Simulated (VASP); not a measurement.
Be2Al5:

```
CELL_PARAMETERS angstrom
6.41056 0.00000 0.00000
0.00000 6.41056 0.00000
0.00000 0.00000 2.68806
ATOMIC_POSITIONS crystal
Be 0.50000 0.00000 0.00000
Be 0.00000 0.50000 0.00000
Al 0.79066 0.79066 0.50000
Al 0.20934 0.20934 0.50000
Al 0.20934 0.79066 0.50000
Al 0.79066 0.20934 0.50000
Al 0.50000 0.50000 0.50000
```

The cell was built by a generator and needn't be a form met in nature.

* Program: VASP 6.6.1
* Task: relaxation of cell and atoms
* Functional: BLYP
* Potentials or basis: VASP PAW PBE potentials, release 64 (Be, Al)
* Cutoff: 600 eV
* k mesh: 3 × 3 × 7
* Occupations: fermi-dirac, width 0.05 eV
* Spin: no spin polarisation

At the start: pressure 3.5 GPa; volume 15.78 Å³/atom.

Question: How do energy, volume and symmetry change on relaxing?

Answer: Over 6 steps the energy falls by 12.2 meV/atom and the volume is 16.75 Å³/atom (+6.1 %); space group P4/mmm (No. 123, to 0.05 Å).

Step by step:
| step | energy change (eV) | largest force (eV/Å) | pressure (GPa) | volume (Å³) |
| --- | --- | --- | --- | --- |
| 1 | 0.0000 | 0.0202 | 3.46 | 110.47 |
| 2 | -0.0620 | 0.0020 | 0.25 | 116.01 |
| 3 | -0.0623 | 0.0008 | -0.01 | 116.51 |
| 4 | -0.0642 | 0.0039 | -0.02 | 116.59 |
| 5 | -0.0722 | 0.0084 | -0.04 | 116.82 |
| 6 | -0.0851 | 0.0006 | -0.02 | 117.25 |

Final structure:
```yaml
crystal:
  lattice:
    - [6.62872, 0.00000, 0.00000]
    - [0.00000, 6.62872, 0.00000]
    - [0.00000, 0.00000, 2.66850]
  atoms:
    - { symbol: Be, position: [0.50000, 0.00000, 0.00000] }
    - { symbol: Be, position: [0.00000, 0.50000, 0.00000] }
    - { symbol: Al, position: [0.79084, 0.79084, 0.50000] }
    - { symbol: Al, position: [0.20916, 0.20916, 0.50000] }
    - { symbol: Al, position: [0.20916, 0.79084, 0.50000] }
    - { symbol: Al, position: [0.79084, 0.20916, 0.50000] }
    - { symbol: Al, position: [0.50000, 0.50000, 0.50000] }
```

Caveat: the PAW data sets were made with another functional, which shifts forces and pressure a little.

The BLYP cell relaxation behind this (7 atoms in its input) took 88 s of wall time on one MPI rank of Intel Xeon 6975P-C (Granite Rapids). The command was `mpirun -np 1 vasp_std > vasp.out`. The host was shared, so the time is rough.

A second look at the settings:

There is a warning in the output of the VASP run above:

```
Your highest band is occupied at some k-points! Unless you are
performing a calculation for an insulator or semiconductor, without
unoccupied bands, you have included TOO FEW BANDS!! Please increase
the parameter NBANDS in file INCAR to ensure that the highest band
is unoccupied at all k-points. It is always recommended to include
a few unoccupied bands to accelerate the convergence of
molecular-dynamics runs (even for insulators or semiconductors),
since the presence of unoccupied bands improves wavefunction
prediction and helps to suppress 'band-crossings'.
```

With 13 bands the highest one wasn't always empty. A run without an empty band can't tell whether further states should be occupied, and if they should, its results are off.

So the calculation was run again with this line in the INCAR, and nothing else changed:

```
NBANDS = 19
```

The warning no longer appears.

|  | first run | second run |
| --- | --- | --- |
| relaxed volume per atom (Å³) | 16.75 | 16.75 |
| relaxed length of the first cell vector (Å) | 6.629 | 6.629 |
| relaxed length of the third cell vector (Å) | 2.669 | 2.668 |

Here the values hardly move, which could only be known by checking.

Both runs used VASP 6.6.1, the later one in a build with local bug fixes. The second took 137 s on one core of an Intel Xeon 6975P-C, on a shared host.
